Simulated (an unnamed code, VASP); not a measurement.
# PtS2: VASP beside the unnamed code

Wanted: the spread between two codes on one cell, functional and k mesh. The cell is taken from a series of runs on this material, whose earlier steps may have relaxed, scaled, displaced or heated it; both programs get it as it stands.

Calculated with the unnamed code; plane waves, with VASP 6.6.1 beside it; PBE.

### Step 1. The structure

The cell holds 3 atoms: 1 Pt and 2 S. Its edges and angles: a = 3.416 Å, b = 3.416 Å, c = 30.000 Å, α = 90.0°, β = 90.0°, γ = 120.0°. Vacuum lies along c.

As a file:

```cif
data_structure
_symmetry_space_group_name_H-M 'P 1'
_symmetry_Int_Tables_number 1
_cell_length_a 3.4155
_cell_length_b 3.4155
_cell_length_c 30.0000
_cell_angle_alpha 90.000
_cell_angle_beta 90.000
_cell_angle_gamma 120.000
_cell_volume 303.09
loop_
_atom_site_label
_atom_site_type_symbol
_atom_site_fract_x
_atom_site_fract_y
_atom_site_fract_z
_atom_site_occupancy
Pt1 Pt 0.33333 0.66667 0.33333 1
S2 S 0.66667 0.33333 0.38106 1
S3 S 0.66667 0.33333 0.28561 1
```

### Step 2. VASP: zone-centre phonons, PBE

Second derivatives magnify differences that forces hide, and they need a tight electronic threshold.

Lines of VASP's logs that name or quote its potential files are left out.

Input file INCAR:

```
SYSTEM = PtS2
PREC = Accurate
ENCUT = 500
EDIFF = 1E-08
NELM = 120
ISMEAR = 1
SIGMA = 0.2
LREAL = .FALSE.
ALGO = Normal
GGA = PE
NBANDS = 17
LASPH = .TRUE.
LORBIT = 11
LWAVE = .FALSE.
LCHARG = .FALSE.
ISIF = 2
LDIPOL = .TRUE.
IDIPOL = 3
DIPOL = 0.5 0.5 0.333
LVHAR = .TRUE.
IBRION = 8
GGA_COMPAT = .FALSE.
NELMDL = -8
KPAR = 2
```

Input file POSCAR:

```
PtS2
1.0
    3.4155340935      0.0000000000      0.0000000000
   -1.7077670468      2.9579392925      0.0000000000
    0.0000000000      0.0000000000     30.0000000000
Pt S
1 2
Direct
    0.3333333333      0.6666666667      0.3333333333
    0.6666666667      0.3333333333      0.3810601020
    0.6666666667      0.3333333333      0.2856065646
```

Input file KPOINTS:

```
Automatic mesh
0
Gamma
15 15 1
0 0 0
```

PAW data sets: Pt and S (PBE family, release 64).

Launch:

```console
$ mpirun -np 2 vasp_std
```

Numbers of over 12 decimals in the logs are rounded to 6 here.

Output:

```text
[banner, memory and clock lines left out]
running    2 mpi-ranks, on    1 nodes
 distrk:  each k-point on    1 cores,    2 groups
 distr:  one band on    1 cores,    1 groups

 POSCAR found type information on POSCAR PtS
 POSCAR found :  2 types and       3 ions
 LDA part: xc-table for (Slater+PW92), standard interpolation
 POSCAR, INCAR and KPOINTS ok, starting setup
 FFT: planning ... GRIDC
 FFT: planning ... GRID_SOFT
 FFT: planning ... GRID
 WAVECAR not read
 entering main loop
       N       E                     dE             d eps       ncg     rms          rms(c)
DAV:   1     0.174521479116E+03    0.17452E+03   -0.69009E+03   918   0.888E+02
DAV:   2     0.526590469875E+01   -0.16926E+03   -0.15945E+03  1499   0.167E+02
DAV:   3    -0.142980079125E+02   -0.19564E+02   -0.19260E+02  1159   0.705E+01
DAV:   4    -0.146985006916E+02   -0.40049E+00   -0.39604E+00  1280   0.118E+01
DAV:   5    -0.147059678674E+02   -0.74672E-02   -0.74637E-02  1285   0.159E+00
DAV:   6    -0.147062205790E+02   -0.25271E-03   -0.25271E-03  1389   0.269E-01
DAV:   7    -0.147062255514E+02   -0.49723E-05   -0.49724E-05  1323   0.304E-02
DAV:   8    -0.147062258098E+02   -0.25849E-06   -0.25853E-06  1404   0.592E-03    0.187E+01
DAV:   9    -0.140437426993E+02    0.66248E+00   -0.78434E+00  1236   0.233E+01    0.137E+01
DAV:  10    -0.138416664196E+02    0.20208E+00   -0.36440E+00  1140   0.189E+01    0.500E+00
DAV:  11    -0.136441698231E+02    0.19750E+00   -0.52191E-01  1071   0.639E+00    0.657E-01
DAV:  12    -0.136410876424E+02    0.30822E-02   -0.49706E-02  1205   0.162E+00    0.241E-01
DAV:  13    -0.136412444216E+02   -0.15678E-03   -0.22264E-03  1202   0.346E-01    0.194E-01
DAV:  14    -0.136413348051E+02   -0.90383E-04   -0.38672E-04  1105   0.179E-01    0.120E-01
DAV:  15    -0.136413025331E+02    0.32272E-04   -0.16841E-04  1212   0.106E-01    0.748E-02
DAV:  16    -0.136412947076E+02    0.78255E-05   -0.45980E-05  1259   0.512E-02    0.404E-02
DAV:  17    -0.136412944018E+02    0.30579E-06   -0.44811E-06  1231   0.117E-02    0.165E-02
DAV:  18    -0.136412961795E+02   -0.17777E-05   -0.25605E-06  1108   0.770E-03    0.302E-03
DAV:  19    -0.136412969080E+02   -0.72852E-06   -0.25010E-07  1162   0.383E-03    0.153E-03
DAV:  20    -0.136412972255E+02   -0.31748E-06   -0.24303E-08   974   0.883E-04    0.124E-03
DAV:  21    -0.136412975554E+02   -0.32994E-06   -0.18053E-08   942   0.609E-04    0.126E-03
DAV:  22    -0.136412978201E+02   -0.26464E-06   -0.57036E-08  1116   0.115E-03    0.149E-03
DAV:  23    -0.136412979063E+02   -0.86238E-07   -0.10170E-08   971   0.524E-04    0.492E-04
DAV:  24    -0.136412979092E+02   -0.29163E-08   -0.45064E-09   990   0.366E-04
   1 F= -.13641298E+02 E0= -.13641393E+02  d E =0.284540E-03
 Linear response reoptimize wavefunctions to high precision
DAV:   1    -0.136412980007E+02   -0.91495E-07   -0.26661E-09   944   0.221E-04
DAV:   2    -0.136412980007E+02    0.12733E-10    0.15875E-10   979   0.520E-05
 Linear response DOF=           4
 Linear response progress:
  Degree of freedom:   1/  4
       N       E                     dE             d eps       ncg     rms          rms(c)
RMM:   1    -0.254949265702E+00   -0.25495E+00   -0.28361E-01  6808   0.329E+00
RMM:   2    -0.248603350988E+00    0.63459E-02   -0.84186E-03  5970   0.526E-01    0.216E-01
RMM:   3    -0.248580624267E+00    0.22727E-04   -0.49783E-04  6041   0.128E-01    0.132E-01
RMM:   4    -0.249303576314E+00   -0.72295E-03   -0.74240E-04  6289   0.143E-01    0.274E-02
RMM:   5    -0.249269189057E+00    0.34387E-04   -0.34172E-05  6460   0.399E-02    0.928E-03
RMM:   6    -0.249273797718E+00   -0.46087E-05   -0.52233E-06  6549   0.117E-02    0.191E-03
RMM:   7    -0.249262422119E+00    0.11376E-04   -0.19390E-06  6692   0.565E-03    0.101E-03
RMM:   8    -0.249254478623E+00    0.79435E-05   -0.16048E-06  6646   0.157E-03    0.183E-04
RMM:   9    -0.249253247725E+00    0.12309E-05   -0.15750E-06  7008   0.374E-04    0.106E-04
RMM:  10    -0.249252419898E+00    0.82783E-06   -0.30281E-07  6790   0.218E-04    0.259E-05
RMM:  11    -0.249252577993E+00   -0.15810E-06   -0.18657E-07  7341   0.107E-04    0.171E-05
RMM:  12    -0.249252709989E+00   -0.13200E-06    0.68390E-08  7002   0.800E-05    0.476E-06
RMM:  13    -0.249252769315E+00   -0.59326E-07    0.37331E-08  7374   0.678E-05    0.210E-06
RMM:  14    -0.249252784139E+00   -0.14824E-07    0.32281E-08  7291   0.649E-05    0.873E-07
RMM:  15    -0.249252790954E+00   -0.68144E-08    0.10258E-08  7324   0.635E-05    0.416E-07
 first order change of Fermi-energy  -0.10805E-04
 force on displaced ion       1 direction 1 :  -0.242  -0.010   0.000
 Linear response progress:
  Degree of freedom:   2/  4
       N       E                     dE             d eps       ncg     rms          rms(c)
RMM:   1    -0.330372813586E+00   -0.33037E+00   -0.40624E-01  2300   0.361E+00
RMM:   2    -0.317904517128E+00    0.12468E-01   -0.18556E-02  1591   0.830E-01    0.921E-01
RMM:   3    -0.391925014167E+00   -0.74020E-01   -0.21504E-01  1845   0.161E+00    0.168E+00
RMM:   4    -0.280435131336E+00    0.11149E+00   -0.70087E-02  1685   0.993E-01    0.159E-01
RMM:   5    -0.280043745284E+00    0.39139E-03   -0.29172E-03  1627   0.247E-01    0.658E-02
RMM:   6    -0.280290412205E+00   -0.24667E-03   -0.94871E-05  1626   0.523E-02    0.468E-02
RMM:   7    -0.280536934335E+00   -0.24652E-03   -0.49323E-05  1644   0.335E-02    0.928E-03
RMM:   8    -0.280513527828E+00    0.23407E-04   -0.34785E-06  1664   0.756E-03    0.501E-03
RMM:   9    -0.280557367925E+00   -0.43840E-04   -0.11698E-05  1599   0.976E-03    0.320E-03
RMM:  10    -0.280581117629E+00   -0.23750E-04   -0.20262E-05  1663   0.445E-03    0.138E-03
RMM:  11    -0.280600404108E+00   -0.19286E-04   -0.50719E-05  1629   0.290E-03    0.737E-04
RMM:  12    -0.280614063949E+00   -0.13660E-04   -0.34803E-05  1704   0.221E-03    0.521E-04
RMM:  13    -0.280621658459E+00   -0.75945E-05   -0.10288E-05  1702   0.144E-03    0.564E-04
RMM:  14    -0.280625021221E+00   -0.33628E-05   -0.38486E-06  1750   0.126E-03    0.176E-04
[...]
RMM:  20    -0.280615491013E+00    0.32695E-06   -0.32725E-07  1715   0.821E-05    0.455E-06
RMM:  21    -0.280615426593E+00    0.64419E-07   -0.21596E-07  1697   0.685E-05    0.329E-06
RMM:  22    -0.280615439397E+00   -0.12804E-07   -0.13326E-07  1705   0.602E-05    0.148E-06
RMM:  23    -0.280615493855E+00   -0.54458E-07   -0.31416E-08  1657   0.592E-05    0.914E-07
RMM:  24    -0.280615520567E+00   -0.26712E-07    0.51096E-09  1656   0.585E-05    0.749E-07
RMM:  25    -0.280615565009E+00   -0.44442E-07   -0.23513E-09  1605   0.582E-05    0.637E-07
RMM:  26    -0.280615581827E+00   -0.16818E-07   -0.93457E-10  1596   0.580E-05    0.344E-07
RMM:  27    -0.280615585557E+00   -0.37302E-08   -0.27311E-08  1578   0.580E-05    0.159E-07
 first order change of Fermi-energy   0.10724E+00
 force on displaced ion       1 direction 3 :  -0.000   0.000   0.308
 Linear response progress:
  Degree of freedom:   3/  4
       N       E                     dE             d eps       ncg     rms          rms(c)
RMM:   1    -0.964137629920E-01   -0.96414E-01    0.82383E-03  9315   0.201E+00
RMM:   2    -0.950445927714E-01    0.13692E-02   -0.26485E-03  6297   0.313E-01    0.127E-01
RMM:   3    -0.951385877174E-01   -0.93995E-04   -0.95487E-05  6287   0.683E-02    0.693E-02
RMM:   4    -0.953607997226E-01   -0.22221E-03   -0.43142E-06  6598   0.376E-02    0.134E-02
RMM:   5    -0.953836302110E-01   -0.22830E-04    0.14803E-06  6864   0.914E-03    0.407E-03
RMM:   6    -0.953717134424E-01    0.11917E-04   -0.16401E-06  6957   0.331E-03    0.214E-03
RMM:   7    -0.953715515842E-01    0.16186E-06   -0.11615E-06  6959   0.148E-03    0.117E-03
RMM:   8    -0.953744405998E-01   -0.28890E-05   -0.11536E-07  6893   0.781E-04    0.200E-04
RMM:   9    -0.953745476018E-01   -0.10700E-06   -0.28379E-08  7177   0.237E-04    0.969E-05
RMM:  10    -0.953743846478E-01    0.16295E-06    0.13919E-07  6979   0.181E-04    0.291E-05
RMM:  11    -0.953743857496E-01   -0.11018E-08    0.42124E-08  7252   0.137E-04    0.862E-06
 first order change of Fermi-energy   0.30031E-04
 force on displaced ion       2 direction 1 :  -1.052  -0.004   0.000
 Linear response progress:
  Degree of freedom:   4/  4
       N       E                     dE             d eps       ncg     rms          rms(c)
RMM:   1    -0.150116772841E+00   -0.15012E+00    0.66354E-02  2451   0.214E+00
RMM:   2    -0.142773223517E+00    0.73435E-02   -0.61548E-03  1600   0.564E-01    0.463E-01
RMM:   3    -0.155337578401E+00   -0.12564E-01   -0.36722E-02  1756   0.676E-01    0.726E-01
RMM:   4    -0.136352314341E+00    0.18985E-01   -0.10821E-02  1674   0.421E-01    0.160E-01
RMM:   5    -0.136374455710E+00   -0.22141E-04   -0.40327E-04  1621   0.104E-01    0.524E-02
RMM:   6    -0.136547525270E+00   -0.17307E-03   -0.20551E-05  1629   0.270E-02    0.233E-02
RMM:   7    -0.136639913109E+00   -0.92388E-04   -0.11228E-05  1641   0.173E-02    0.867E-03
RMM:   8    -0.136667492007E+00   -0.27579E-04   -0.19109E-06  1614   0.781E-03    0.292E-03
RMM:   9    -0.136720078369E+00   -0.52586E-04   -0.11412E-06  1633   0.425E-03    0.175E-03
RMM:  10    -0.136750792949E+00   -0.30715E-04    0.67030E-07  1651   0.254E-03    0.109E-03
RMM:  11    -0.136783231600E+00   -0.32439E-04    0.20265E-06  1636   0.222E-03    0.376E-04
RMM:  12    -0.136798617659E+00   -0.15386E-04   -0.13284E-06  1709   0.121E-03    0.254E-04
RMM:  13    -0.136804360959E+00   -0.57433E-05    0.15007E-07  1709   0.113E-03    0.143E-04
RMM:  14    -0.136804450514E+00   -0.89555E-07    0.70557E-07  1745   0.568E-04    0.828E-05
RMM:  15    -0.136804229214E+00    0.22130E-06   -0.34296E-07  1748   0.409E-04    0.431E-05
RMM:  16    -0.136802805159E+00    0.14241E-05    0.37560E-07  1727   0.268E-04    0.513E-05
RMM:  17    -0.136801420898E+00    0.13843E-05    0.56381E-07  1714   0.167E-04    0.173E-05
RMM:  18    -0.136801055593E+00    0.36531E-06    0.53088E-09  1733   0.110E-04    0.115E-05
RMM:  19    -0.136800629402E+00    0.42619E-06   -0.47909E-08  1746   0.105E-04    0.609E-06
RMM:  20    -0.136800566273E+00    0.63128E-07   -0.43328E-09  1761   0.940E-05    0.282E-06
RMM:  21    -0.136800566362E+00   -0.88552E-10   -0.41700E-08  1739   0.868E-05    0.175E-06
 first order change of Fermi-energy  -0.68093E+00
 force on displaced ion       2 direction 3 :  -0.000   0.000  -6.906
 Linear response finished
```

OUTCAR, selected parts (step 2):

```text
ion  position               nearest neighbor table
   1  0.333  0.667  0.333-   3 2.44   2 2.44   3 2.44   2 2.44   3 2.44   2 2.44
   2  0.667  0.333  0.381-   1 2.44   1 2.44   1 2.44
   3  0.667  0.333  0.286-   1 2.44   1 2.44   1 2.44

  LATTYP: Found a hexagonal cell.
 ALAT       =     3.4155340935
 C/A-ratio  =     8.7833993685

 Subroutine GETGRP returns: Found 12 space group operations
 (whereof  6 operations were pure point group operations)

The static configuration has the point symmetry C_3v.
 The point group associated with its full space group is D_3h.

 Found     27 irreducible k-points:

   k-points           NKPTS =     27   k-points in BZ     NKDIM =     27   number of bands    NBANDS=     17

   dimension x,y,z NGX =    28 NGY =   28 NGZ =  224
   dimension x,y,z NGXF=    56 NGYF=   56 NGZF=  448

   ENCUT  =  500.0 eV  36.75 Ry    6.06 a.u.   6.23  6.23 54.70*2*pi/ulx,y,z

   NELECT =      22.0000    total number of electrons

 k-points in reciprocal lattice and weights: Automatic mesh
   0.00000000  0.00000000  0.00000000       0.004
   0.06666667 -0.00000000  0.00000000       0.027
   0.13333333  0.00000000  0.00000000       0.027
   0.20000000 -0.00000000  0.00000000       0.027
   0.26666667  0.00000000  0.00000000       0.027
   0.33333333  0.00000000  0.00000000       0.027
   0.40000000 -0.00000000  0.00000000       0.027
   0.46666667 -0.00000000  0.00000000       0.027
   0.06666667  0.06666667  0.00000000       0.027
[...]
0.33333333  0.26666667  0.00000000       0.053
   0.33333333  0.33333333  0.00000000       0.009

 dipolmoment           0.000000      0.000000      0.000000 electrons x Angstroem

 average (electrostatic) potential at core
       1 -77.8580       2 -95.5962       3 -95.5962

  Total        0.7905745      0.7905745     -0.1435220     -0.0000000     -0.0000000      0.0000000
  in kB        4.1791142      4.1791142     -0.7586822     -0.0000000     -0.0000000      0.0000000
  external PRESSURE =       2.5331821 kB  Pullay stress =       0.0000000 kB

  energy-cutoff  :      500.00
  volume of cell :      303.09
      direct lattice vectors                 reciprocal lattice vectors
     3.415534093  0.000000000  0.000000000     0.292779979  0.169036600  0.000000000
    -1.707767047  2.957939292  0.000000000     0.000000000  0.338073199  0.000000000
     0.000000000  0.000000000 30.000000000     0.000000000  0.000000000  0.033333333

 POSITION                                       TOTAL-FORCE (eV/Angst)
 -----------------------------------------------------------------------------------
     -0.00000      1.97196     10.00000         0.000000     -0.000000      0.000000
      1.70777      0.98598     11.43180         0.000000      0.000000     -0.040533
      1.70777      0.98598      8.56820        -0.000000      0.000000      0.040533
 -----------------------------------------------------------------------------------
    total drift:                               -0.000000      0.000000      0.000013

 Eigenvectors and eigenvalues of the dynamical matrix
 ----------------------------------------------------

   1 f  =    9.394063 THz    59.024639 2PiTHz  313.352215 cm-1    38.850706 meV
             X         Y         Z           dx          dy          dz
     -0.000000  1.971960 10.000000    -0.000000    0.000000   -0.000000
      1.707767  0.985980 11.431803    -0.000000    0.000000   -0.707107
      1.707767  0.985980  8.568197     0.000000   -0.000000    0.707107

   2 f  =    4.258262 THz    26.755451 2PiTHz  142.040341 cm-1    17.610750 meV
             X         Y         Z           dx          dy          dz
     -0.000000  1.971960 10.000000     0.000000   -0.000000   -0.238209
      1.707767  0.985980 11.431803     0.000000   -0.000000    0.686752
      1.707767  0.985980  8.568197    -0.000000    0.000000    0.686752

   3 f  =    3.886191 THz    24.417661 2PiTHz  129.629395 cm-1    16.071989 meV
             X         Y         Z           dx          dy          dz
     -0.000000  1.971960 10.000000     0.000000   -0.000000    0.000000
      1.707767  0.985980 11.431803     0.317661   -0.631737   -0.000000
      1.707767  0.985980  8.568197    -0.317661    0.631737   -0.000000

   4 f  =    3.886191 THz    24.417661 2PiTHz  129.629395 cm-1    16.071989 meV
             X         Y         Z           dx          dy          dz
     -0.000000  1.971960 10.000000    -0.000000    0.000000    0.000000
      1.707767  0.985980 11.431803    -0.631737   -0.317661   -0.000000
      1.707767  0.985980  8.568197     0.631737    0.317661   -0.000000

   5 f  =    1.110843 THz     6.979630 2PiTHz   37.053722 cm-1     4.594074 meV
             X         Y         Z           dx          dy          dz
     -0.000000  1.971960 10.000000     0.222699   -0.442874    0.000000
      1.707767  0.985980 11.431803    -0.275889    0.548652   -0.000000
      1.707767  0.985980  8.568197    -0.275889    0.548652   -0.000000

   6 f  =    1.110843 THz     6.979630 2PiTHz   37.053722 cm-1     4.594074 meV
             X         Y         Z           dx          dy          dz
     -0.000000  1.971960 10.000000     0.442874    0.222699   -0.000000
      1.707767  0.985980 11.431803    -0.548652   -0.275889    0.000000
      1.707767  0.985980  8.568197    -0.548652   -0.275889    0.000000

   7 f/i=    0.002164 THz     0.013600 2PiTHz    0.072199 cm-1     0.008952 meV
             X         Y         Z           dx          dy          dz
     -0.000000  1.971960 10.000000    -0.809775    0.313898   -0.000000
      1.707767  0.985980 11.431803    -0.326826    0.126690   -0.000000
      1.707767  0.985980  8.568197    -0.326826    0.126690   -0.000000

   8 f/i=    0.002164 THz     0.013600 2PiTHz    0.072199 cm-1     0.008952 meV
             X         Y         Z           dx          dy          dz
     -0.000000  1.971960 10.000000    -0.313898   -0.809775   -0.000000
      1.707767  0.985980 11.431803    -0.126690   -0.326826   -0.000000
      1.707767  0.985980  8.568197    -0.126690   -0.326826   -0.000000

   9 f/i=    1.224863 THz     7.696043 2PiTHz   40.857043 cm-1     5.065625 meV
             X         Y         Z           dx          dy          dz
     -0.000000  1.971960 10.000000    -0.000000   -0.000000    0.971214
      1.707767  0.985980 11.431803    -0.000000   -0.000000    0.168439
      1.707767  0.985980  8.568197    -0.000000   -0.000000    0.168439

 ELASTIC MODULI CONTR FROM IONIC RELAXATION (kBar)
 Direction    XX          YY          ZZ          XY          YZ          ZX
 --------------------------------------------------------------------------------
 XX        -598.1580    320.4212   -189.7996      0.0000     -0.0000     -0.0000
 YY         320.4212   -598.1580   -189.7996      0.0000      0.0000      0.0000
 ZZ        -189.7996   -189.7996   -259.4104      0.0000     -0.0000     -0.0000
 XY           0.0000      0.0000      0.0000   -459.2896     -0.0000      0.0000
 YZ          -0.0000      0.0000     -0.0000      0.0000    -38.4559      0.0000
 ZX          -0.0000      0.0000     -0.0000      0.0000      0.0000    -38.5751
 --------------------------------------------------------------------------------

 vacuum level on the upper side and lower side of the slab         2.209         2.209
```

Energies printed during the response cycles are not total energies of the cell.

### A fault in the set-up: the dipole correction in a response run

The input of VASP's phonon run in step 2 combines linear response (IBRION = 8) with the dipole correction (LDIPOL). VASP doesn't warn of that, but in this version the combination can spoil the modes that move atoms along the normal. The modes show it: a free slab can be moved in any direction at no cost, so three of them must be zero, yet only two lie within 10 cm⁻¹ of zero.

The rerun leaves the dipole correction out. Changes to INCAR:

```diff
-LDIPOL = .TRUE.
-IDIPOL = 3
-DIPOL = 0.5 0.5 0.333
-LVHAR = .TRUE.
```

VASP rounds the bands to 24 for these ranks. Before and after:

| run | LDIPOL |
| --- | --- |
| first run | on |
| rerun | off |
| finite displacements | on |

The modes in cm⁻¹, with imaginary ones negative and each column sorted, so that a row need not be the same vibration throughout:

| no. | first run | rerun | finite displacements |
| --- | --- | --- | --- |
| 1 | -40.9 | 0.0 | -1.0 |
| 2 | -0.1 | 0.0 | -1.0 |
| 3 | -0.1 | 0.0 | -0.4 |
| 4 | 37.1 | 37.0 | 38.4 |
| 5 | 37.1 | 37.0 | 38.4 |
| 6 | 129.6 | 101.1 | 103.1 |
| 7 | 129.6 | 129.6 | 129.2 |
| 8 | 142.0 | 129.6 | 129.2 |
| 9 | 313.4 | 313.1 | 313.1 |

Finite displacements (IBRION = 6) are an independent check, and do work with the dipole correction. Row by row, the rerun and that check differ by at most 2.1 cm⁻¹. Differences are taken before rounding. The first run was on 2 MPI ranks of AMD EPYC 7571, shared host. The new runs used another build of VASP 6.6.1, on 16 MPI ranks of AMD EPYC (Zen 4) in a virtual machine, shared host.

Row by row, the first run and the rerun differ most at no. 1 (-40.9 against 0.0 cm⁻¹), no. 6 (129.6 against 101.1 cm⁻¹) and no. 8 (142.0 against 129.6 cm⁻¹). These values supersede the first ones. Other numbers and conclusions above still rest on the first settings, and may be off too.

(Continued in part 2 of 2.)

[Lines on the potential files, build, host, timing and source positions are cut from VASP's logs without a mark.]

[Logs are printed without paths, hosts, clocks, repeated set-up lines and the standing remarks that a program may print on its own settings, such as how far it seeks lower states.]

[Hosts, paths, dates, database ids (printed as entryN), source tags and the programs' standing remarks are cut or masked in the printed files.]

[VASP runs that did not converge can be left out without a line of their own.]
